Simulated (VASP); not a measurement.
## Si: G0W0 quasiparticle levels with PBE

The system is Si.

```xyz
2
Lattice="0.0000 2.7155 2.7155 2.7155 0.0000 2.7155 2.7155 2.7155 0.0000" Properties=species:S:1:pos:R:3 pbc="T T T"
Si    0.0000    0.0000    0.0000
Si    1.3578    1.3578    1.3578
```

| Property | Result |
| --- | --- |
| Program | VASP 6.6.1 |
| Task | G0W0 quasiparticle levels |
| Functional | PBE |
| Potentials or basis | VASP PAW PBE potentials, release 64 (Si_GW) |
| Cutoff | 500 eV |
| k mesh | 2 × 2 × 2 |
| Occupations | gaussian, width 0.01 eV |
| Spin | no spin polarisation |
| Dipole correction | no |
| GW scheme | G0W0 |
| GW iterations | 1 |
| Cutoff of the response function | 100 |
| Frequency points | 48 |
| Empty bands | 32 |
| Further INCAR settings | ALGO = EVGW0; EDIFF = 1e-08; NBANDS = 36 |

* Band gap on the k mesh, mean-field level: 0.60 eV, indirect (least direct gap 2.44 eV)
* Quasiparticle gap: 0.98 eV
* Least direct quasiparticle gap: 3.08 eV

Mean-field levels at points of the mesh, in eV from the valence-band top:
```csv
k point,band 1,band 2,band 3,band 4,band 5,band 6,band 7,band 8
"(0.00, 0.00, 0.00)",-12.02,0.00,0.00,0.00,2.44,2.44,2.44,3.38
"(0.50, 0.00, 0.00)",-9.67,-7.04,-1.23,-1.23,1.49,3.20,3.20,7.64
"(0.50, 0.50, 0.00)",-7.85,-7.85,-2.92,-2.92,0.60,0.60,10.05,10.05
```

Wall time 21 s on 1 thread of Intel(R) Xeon(R) Platinum 8259CL CPU @ 2.50GHz (Skylake/Cascade Lake), with other jobs on the host, peak memory 0.24 GiB.

Caveat: the k points lie up to 1.00 Å⁻¹ apart; screening cutoff and mesh are small and nothing is extrapolated, so the quasiparticle values aren't converged. A k mesh can miss the band edges.

Follow-up:

The output of the VASP run above holds a warning:

```
Automatic setting of frequency mesh for GW failed. Frequency mesh
properly not suitable for determining QP energies. Consider
increasing number of kpoints.
```

The frequency grid, with NOMEGA = 48 and OMEGAMAX left to VASP, is too coarse for a Kohn–Sham gap of 0.60 eV. The warning speaks of k-points, but it appears when OMEGAMAX/NOMEGA is more than about half the Kohn–Sham gap, and a denser frequency grid ends it on the same k mesh.

The run was repeated with these lines in the INCAR, and nothing else changed:

```
NOMEGA = 112
OMEGAMAX = 30
```

The warning no longer appears. A third run, with NOMEGA = 208, tests whether that is enough.

|  | first run | second run | third run |
| --- | --- | --- | --- |
| quasiparticle gap (eV) | 0.98 | 0.97 | 0.93 |
| least direct quasiparticle gap (eV) | 3.08 | 3.11 | 3.06 |

Here the coarse grid did little harm: the three values of the gap lie within 0.05 eV, and those of the direct gap within 0.05 eV. That could only be known by checking. The k mesh, the bands and the response cutoff are unchanged, so this says nothing about their convergence.

All runs used VASP 6.6.1, the later ones in a build with local bug fixes that don't change this comparison. The second took 20 s on one core of an Intel Xeon Platinum 8375C, on a shared host.

The run was launched with:

```sh
cat potpaw_PBE.64/Si_GW/POTCAR > POTCAR
cp INCAR.step1 INCAR
mpirun -np 1 vasp_std > vasp.out
cp INCAR.step2 INCAR
mpirun -np 1 vasp_std > vasp.out
cp INCAR.step3 INCAR
mpirun -np 1 vasp_std > vasp.out
```
